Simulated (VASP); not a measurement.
# GW on GaN, part 6 of 6

Aim: the quasiparticle gap of GaN, and what it costs to get it. The cell is of the zinc-blende type, one of the forms listed for this formula. The start is a computed cell from the Materials Project.

VASP 6.6.1, plane waves and PAW; the level of theory is named at each step.

So far, quasiparticle gap on the mesh (eV): step 4 (evGW0, evGW0 on PBE) 3.10; step 5 (QPGW0, QPGW0 on PBE) 3.41. Also gap on the k-mesh (eV): step 3 (empty bands, functional PBE) 1.72; step 7 (another starting point, HSE06) 2.99.

### Step 9. G0W0

This step: G0W0 on HSE06; plane waves and PAW (Ga_d_GW, N_GW) (VASP 6.6.1).

G0W0 keeps orbitals and screening fixed and shifts each of the lowest NBANDSGW levels once.

INCAR reads:

```
SYSTEM = GaN
PREC = Accurate
ENCUT = 450
ISMEAR = 0
SIGMA = 0.01
LREAL = .FALSE.
LHFCALC = .TRUE.
AEXX = 0.25
GGA = PE
HFSCREEN = 0.2
LASPH = .TRUE.
NBANDS = 152
PRECFOCK = Fast
ALGO = EVGW0
NELMGW = 1
ENCUTGW = 200
NOMEGA = 48
NBANDSGW = 24
LWAVE = .FALSE.
LCHARG = .FALSE.
```

POSCAR reads:

```
GaN
1.0
    0.0000000000      2.2535006075      2.2535006075
    2.2535006075      0.0000000000      2.2535006075
    2.2535006075      2.2535006075      0.0000000000
Ga N
1 1
Direct
    0.0000000000      0.0000000000      0.0000000000
    0.7500000000      0.7500000000      0.7500000000
```

KPOINTS reads:

```
Automatic mesh
0
Gamma
6 6 6
0 0 0
```

Potentials, in the order of the species: Ga_d_GW and N_GW (PBE family, release 64).

The run starts from files that an earlier step left in the folder.

Run with:

```bash
> mpirun -np 8 vasp_std
```

The log of the run:

```text
[banner, memory and clock lines left out]
running    8 mpi-ranks, on    1 nodes
 distrk:  each k-point on    8 cores,    1 groups
 distr:  one band on    1 cores,    8 groups

 POSCAR found type information on POSCAR GaN
 POSCAR found :  2 types and       2 ions
 [... a notice as in an earlier step ...]

 [... a notice as in an earlier step ...]

 LDA part: xc-table for (Slater+PW92), standard interpolation
 found WAVECAR, reading the header
 POSCAR, INCAR and KPOINTS ok, starting setup
 FFT: planning ... GRIDC
 FFT: planning ... GRID_SOFT
 FFT: planning ... GRID
 reading WAVECAR
 the WAVECAR file was read successfully
 initial charge from wavefunction
 available memory per node:     88.29 GB, setting MAXMEM to     90411

 The Fermi energy was updated, please check that it is located mid-gap
 values below the HOMO (VB) or above the LUMO (CB) will cause erroneous energies
 E-fermi :   5.7609

 calculate exact exchange contribution
 the WAVEDER file was read successfully
energies w=
    0.000    0.000    0.760    0.000    1.517    0.000    2.268    0.000
    3.010    0.000    3.742    0.000    4.462    0.000    5.168    0.000
    5.862    0.000    6.543    0.000    7.211    0.000    7.869    0.000
    8.517    0.000    9.158    0.000    9.793    0.000   10.425    0.000
   11.055    0.000   11.687    0.000   12.322    0.000   12.966    0.000
   13.619    0.000   14.287    0.000   14.972    0.000   15.680    0.000
   16.415    0.000   17.183    0.000   17.991    0.000   18.846    0.000
   19.757    0.000   20.735    0.000   21.794    0.000   22.949    0.000
   24.221    0.000   25.636    0.000   27.224    0.000   29.029    0.000
   31.105    0.000   33.528    0.000   36.400    0.000   39.868    0.000
   44.148    0.000   49.567    0.000   56.652    0.000   66.309    0.000
   80.227    0.000  101.974    0.000  140.594    0.000  227.722    0.000
 responsefunction array rank=     176
 LDA part: xc-table for (Slater+PW92), standard interpolation

 min. memory requirement per mpi rank    188.7 MB, per node   1509.8 MB

 allocating   6 responsefunctions rank=   176
 shmem allocating  48 responsefunctions rank=   176
 response function shared by NCSHMEM nodes    1
 Doing            6  frequencies on each core in blocks of           48
NQ=   1    0.0000    0.0000    0.0000,
|.........|.........|.........|.........|.........|.........|.........|.........
 performed        672000 updates of chi_q(r,r)
 total number of BLAS operations        153.71 Gflops
NQ=   2    0.1667    0.0000    0.0000,
|.........|.........|.........|.........|.........|.........|.........|.........
 performed       1840000 updates of chi_q(r,r)
 total number of BLAS operations        372.60 Gflops
NQ=   3    0.3333    0.0000    0.0000,
|.........|.........|.........|.........|.........|.........|.........|.........
 performed       3008000 updates of chi_q(r,r)
 total number of BLAS operations        591.49 Gflops
NQ=   4    0.5000    0.0000    0.0000,
|.........|.........|.........|.........|.........|.........|.........|.........
 performed       4001000 updates of chi_q(r,r)
 total number of BLAS operations        784.96 Gflops
NQ=   5    0.1667    0.1667    0.0000,
|.........|.........|.........|.........|.........|.........|.........|.........
 performed       5169000 updates of chi_q(r,r)
 total number of BLAS operations       1003.86 Gflops
NQ=   6    0.3333    0.1667    0.0000,
|.........|.........|.........|.........|.........|.........|.........|.........
 performed       6965000 updates of chi_q(r,r)
 total number of BLAS operations       1327.19 Gflops
NQ=   7    0.5000    0.1667    0.0000,
|.........|.........|.........|.........|.........|.........|.........|.........
 performed       8761000 updates of chi_q(r,r)
 total number of BLAS operations       1633.51 Gflops
NQ=   8   -0.3333    0.1667    0.0000,
|.........|.........|.........|.........|.........|.........|.........|.........
 performed      10557000 updates of chi_q(r,r)
 total number of BLAS operations       1935.65 Gflops
NQ=   9   -0.1667    0.1667    0.0000,
|.........|.........|.........|.........|.........|.........|.........|.........
 performed      12119000 updates of chi_q(r,r)
 total number of BLAS operations       2202.16 Gflops
NQ=  10    0.3333    0.3333    0.0000,
|.........|.........|.........|.........|.........|.........|.........|.........
 performed      13287000 updates of chi_q(r,r)
 total number of BLAS operations       2388.06 Gflops
NQ=  11    0.5000    0.3333    0.0000,
|.........|.........|.........|.........|.........|.........|.........|.........
 performed      15083000 updates of chi_q(r,r)
 total number of BLAS operations       2686.04 Gflops
NQ=  12   -0.3333    0.3333    0.0000,
|.........|.........|.........|.........|.........|.........|.........|.........
 performed      16645000 updates of chi_q(r,r)
 total number of BLAS operations       2938.15 Gflops
NQ=  13    0.5000    0.5000    0.0000,
|.........|.........|.........|.........|.........|.........|.........|.........
 performed      17536000 updates of chi_q(r,r)
 total number of BLAS operations       3098.64 Gflops
NQ=  14    0.5000    0.3333    0.1667,
|.........|.........|.........|.........|.........|.........|.........|.........
 performed      19551000 updates of chi_q(r,r)
 total number of BLAS operations       3447.00 Gflops
NQ=  15   -0.3333    0.3333    0.1667,
|.........|.........|.........|.........|.........|.........|.........|.........
 performed      21449000 updates of chi_q(r,r)
 total number of BLAS operations       3788.73 Gflops
NQ=  16   -0.3333    0.5000    0.1667,
|.........|.........|.........|.........|.........|.........|.........|.........
 performed      23019000 updates of chi_q(r,r)
 total number of BLAS operations       4071.35 Gflops
 resolving degeneracies of screened two electron integrals

 calculate QP shifts <psi_nk| G(iteration)W_0 |psi_nk>: iteration 1
 entering main loop
```

Wall time 3 min (8 MPI ranks of AMD EPYC 7R43, shared host); peak memory 2.4 GiB.

Parts of OUTCAR (step 9):

```text
   NELECT =      18.0000    total number of electrons

 E-fermi :   5.7609

 QP shifts <psi_nk| G(iteration)W_0 |psi_nk>: iteration 1
 for sc-GW calculations column KS-energies equals QP-energies in previous step
 and V_xc(KS)=  KS-energies - (<T + V_ion + V_H > + <T+V_H+V_ion>^1  + <V_x>^1)
 k-point   1 :       0.0000    0.0000    0.0000
  band No.  KS-energies  QP-energies   sigma(KS)   V_xc(KS)     V^pw_x(r,r')   Z            occupation Imag(sigma)
    ...
      6     -11.0490     -11.8736     -26.3898     -25.3152     -35.3524       0.7673       2.0000       0.1297
      7       4.2641       4.0815     -18.7074     -18.4779     -21.3163       0.7961       2.0000       0.0493
      8       4.2641       4.0815     -18.7074     -18.4779     -21.3163       0.7961       2.0000       0.0493
      9       4.2641       4.0815     -18.7074     -18.4779     -21.3163       0.7961       2.0000       0.0493
     10       7.2577       7.5857     -12.2678     -12.6655      -8.5894       0.8250       0.0000      -0.0640
     11      16.1983      16.4655     -10.2379     -10.5629      -5.2568       0.8223       0.0000      -0.0919
     12      16.1983      16.4655     -10.2379     -10.5629      -5.2568       0.8223       0.0000      -0.0919
     13      16.1983      16.4655     -10.2379     -10.5629      -5.2568       0.8223       0.0000      -0.0919
    ...

 k-point   2 :       0.1667    0.0000    0.0000
  band No.  KS-energies  QP-energies   sigma(KS)   V_xc(KS)     V^pw_x(r,r')   Z            occupation Imag(sigma)
    ...
      6     -11.0507     -11.8732     -26.3842     -25.3115     -35.3494       0.7668       2.0000       0.1307
      7       1.8742       1.6080     -17.2147     -16.8776     -20.0412       0.7895       2.0000       0.0568
      8       3.9732       3.7727     -18.4883     -18.2362     -21.1348       0.7949       2.0000       0.0496
      9       3.9732       3.7727     -18.4883     -18.2362     -21.1348       0.7949       2.0000       0.0496
     10       8.9203       9.2845     -12.8658     -13.3125      -9.0313       0.8151       0.0000      -0.0616
     11      15.1578      15.4640     -10.7360     -11.1110      -5.8014       0.8167       0.0000      -0.0899
     12      16.5900      16.8519     -10.4121     -10.7333      -5.3251       0.8153       0.0000      -0.1012
     13      16.5900      16.8519     -10.4121     -10.7333      -5.3251       0.8153       0.0000      -0.1012
    ...

[... 8 parts as in an earlier step ...]

[... 8 further parts left out ...]
```

This step gave:

```
quasiparticle gap on the mesh                 : 3.504 eV
smallest direct quasiparticle gap on the mesh : 3.504 eV
gap of the starting orbitals on the mesh      : 2.994 eV
```

GW takes the gap from 2.994 to 3.504 eV. That is +614 meV against the one-shot pass on PBE. Spin-orbit coupling is left out. The value holds for 152 bands, ENCUTGW = 200 eV and this mesh, and isn't shown to be converged in them.

### Step 10. Summary

This step: GW series: evGW0 on PBE, QPGW0 on PBE, G0W0 on HSE06; plane waves and PAW (VASP 6.6.1).

Derived from the runs above.

Cost is wall time times ranks on a shared host, with the step that makes the empty bands. GW runs:

```
        level  bands  ENCUTGW (eV)  NOMEGA  k mesh  starting gap (eV)  quasiparticle gap (eV)  direct gap (eV)  cost (core minutes)
 evGW0 on PBE    152           200      48   6x6x6              1.722                   3.103            3.103                85.45
 QPGW0 on PBE    152           200      48   6x6x6              1.722                   3.406            3.406                249.3
G0W0 on HSE06    152           200      48   6x6x6              2.994                   3.504            3.504                111.2
```

### Step 11. Summary of results

| Quantity | Value |
| --- | --- |
| evGW0 on PBE, 152 bands, ENCUTGW 200 eV, NOMEGA 48, mesh 6×6×6 | 1.722 → 3.102 eV |
| QPGW0 on PBE, 152 bands, ENCUTGW 200 eV, NOMEGA 48, mesh 6×6×6 | 1.722 → 3.406 eV |
| G0W0 on HSE06, 152 bands, ENCUTGW 200 eV, NOMEGA 48, mesh 6×6×6 | 2.994 → 3.504 eV |

evGW0 gives a quasiparticle gap of 3.102 eV on the mesh, 1.38 eV over the PBE gap on the same mesh. On mesh and path the starting valence top lies at Γ and the conduction bottom at Γ, so the starting gap is direct. Both points lie on the GW mesh. Over the final values of the levels run here the gap spans 3.10 to 3.50 eV. In evGW0 the first pass, which is the one-shot result, gives 2.890 eV and pass 4 gives 3.103 eV; the last pass changed the gap by +5 meV, so the loop is converged. In QPGW0 the first pass gives 2.867 eV and pass 4 gives 3.406 eV; the last pass changed the gap by +64 meV, so more passes would move it further. One-shot gaps: 2.890 eV from PBE and 3.504 eV from HSE06. The starting gaps span 1.27 eV and the one-shot gaps 0.61 eV. Bands, response cutoff and mesh weren't tested for convergence. In Ga_d_GW the d shell is in the valence without all the semicore s and p states of the same shell; those stay frozen in the core, and how far that moves the GW gap wasn't tested here. Spin-orbit coupling is left out; with Ga in the cell it can split or shift band edges, by an amount that depends on which atoms form them and isn't tested here. The given cell is kept, although it stands at +3.5 GPa at PBE and ENCUT = 450 eV, which holds the mismatch of the given cell with this functional and any basis-set error. Not tabulated here, as repeats of values shown or as unfit to read for their mesh, reference level or band range: eps2 curves (empty bands); eps1 curves and static values (empty bands); gaps (empty bands).

### Rerun on a finer frequency grid

The main run discussed here is from an earlier part, so its input isn't shown above.

One setting of the run of evGW0 on PBE for GaN with 152 bands and a gap of 3.102 eV needs a second look, although the log doesn't warn of it: the frequency grid. NOMEGA = 48 has to cover frequencies up to 223 eV, and near 10 eV its points are 0.63 eV apart. Unless CSHIFT is set, fewer frequencies also mean a wider broadening of the response, and a wide broadening shifts the quasiparticle levels.

The rerun takes more frequencies, sets the end of the grid's dense part (OMEGAMAX), and fixes CSHIFT so that grid and broadening can be tested one at a time. After a fresh ground state and empty bands, the GW step runs with these changes:

```diff
-NOMEGA = 48
+NOMEGA = 384
+KPAR = 2
+MAXMEM = 1400
+OMEGAMAX = 30
+CSHIFT = 0.2
```

MAXMEM only caps each rank's memory and KPAR shares the k points among the ranks. Started by `mpirun -np 16 vasp_std`, it gives these band edges in OUTCAR:

```text
 k-point   1 :       0.0000    0.0000    0.0000
  band No. old QP-enery  QP-energies   sigma(KS)   T+V_ion+V_H  V^pw_x(r,r')   Z            occupation Imag(sigma)
    ...
      9       4.2587       4.2509     -18.5814      22.8299     -21.3413       0.7638       2.0000       0.0055
     10       7.3242       7.3222     -12.8571      20.1788      -9.0917       0.7973       0.0000      -0.0550
```

One finer run alone wouldn't show convergence, so it is part of a series:

| run | NOMEGA | OMEGAMAX (eV) | CSHIFT (eV) | spacing near 10 eV (eV) | gap (eV) | wall time |
| --- | --- | --- | --- | --- | --- | --- |
| first run | 48 | default | default | 0.63 | 3.102 | 11 min |
| the same again | 48 | default | default | 0.63 | 3.102 | 7.1 min |
| test | 192 | 30 | 0.4 | 0.30 | 3.091 | 7.7 min |
| test | 192 | 30 | 0.2 | 0.30 | 3.071 | 7.9 min |
| rerun | 384 | 30 | 0.2 | 0.15 | 3.071 | 11 min |

Doubling the grid from 192 to 384 points moves the gap by 1 meV. Halving the broadening from 0.4 to 0.2 eV moves it by 20 meV. That leaves about 0.02 eV of doubt from the frequency integration. Differences are taken before rounding. The first run was on 8 MPI ranks of AMD EPYC 7R43 (Zen 3), shared host. The new runs used another build of VASP 6.6.1, on 16 MPI ranks of AMD EPYC (Zen 3) in a virtual machine, shared host.

Each of these GW runs was repeated in this way:

| run | first gap (eV) | rerun (eV) | change (eV) | NOMEGA | last doubling (eV) | wall time, on various hosts |
| --- | --- | --- | --- | --- | --- | --- |
| evGW0 on PBE | 3.102 | 3.071 | -0.031 | 48 → 384 | +0.001 | 11 min (8 ranks) → 11 min (16 ranks) |
| QPGW0 on PBE | 3.406 | 3.411 | +0.005 | 48 → 768 | -0.007 | 31 min (8 ranks) → 24 min (8 ranks) |
| G0W0 on HSE06 (step 9) | 3.504 | 3.483 | -0.021 | 48 → 384 | 0.000 | 3 min (8 ranks) → 4.1 min (8 ranks) |

The gaps move by -0.031 to +0.005 eV. The reruns' values replace the first ones, but for the doubts below. Any other number above that rests on the quasiparticle levels is still that of the coarse grid. Convergence in the bands, the response cutoff and the k mesh is a separate matter, which this test doesn't settle.

- QPGW0 on PBE. Iterated levels are sensitive to grid and broadening: over the finer runs of its series the gap ranges from 3.39 to 3.42 eV, so the rerun's is at least that uncertain. The last of its 4 passes still moves the gap by 0.07 eV, so it hasn't reached self-consistency.

[Lines on the potential files, build, host, timing and source positions are cut from VASP's logs without a mark.]

[Logs are printed without paths, hosts, clocks, repeated set-up lines and the standing remarks that a program may print on its own settings, such as how far it seeks lower states.]

[Hosts, paths, dates, database ids (printed as entryN), source tags and the programs' standing remarks are cut or masked in the printed files.]

[Pressures printed for these runs are not shown converged in the cutoff: they can be off by several GPa and have the wrong sign.]
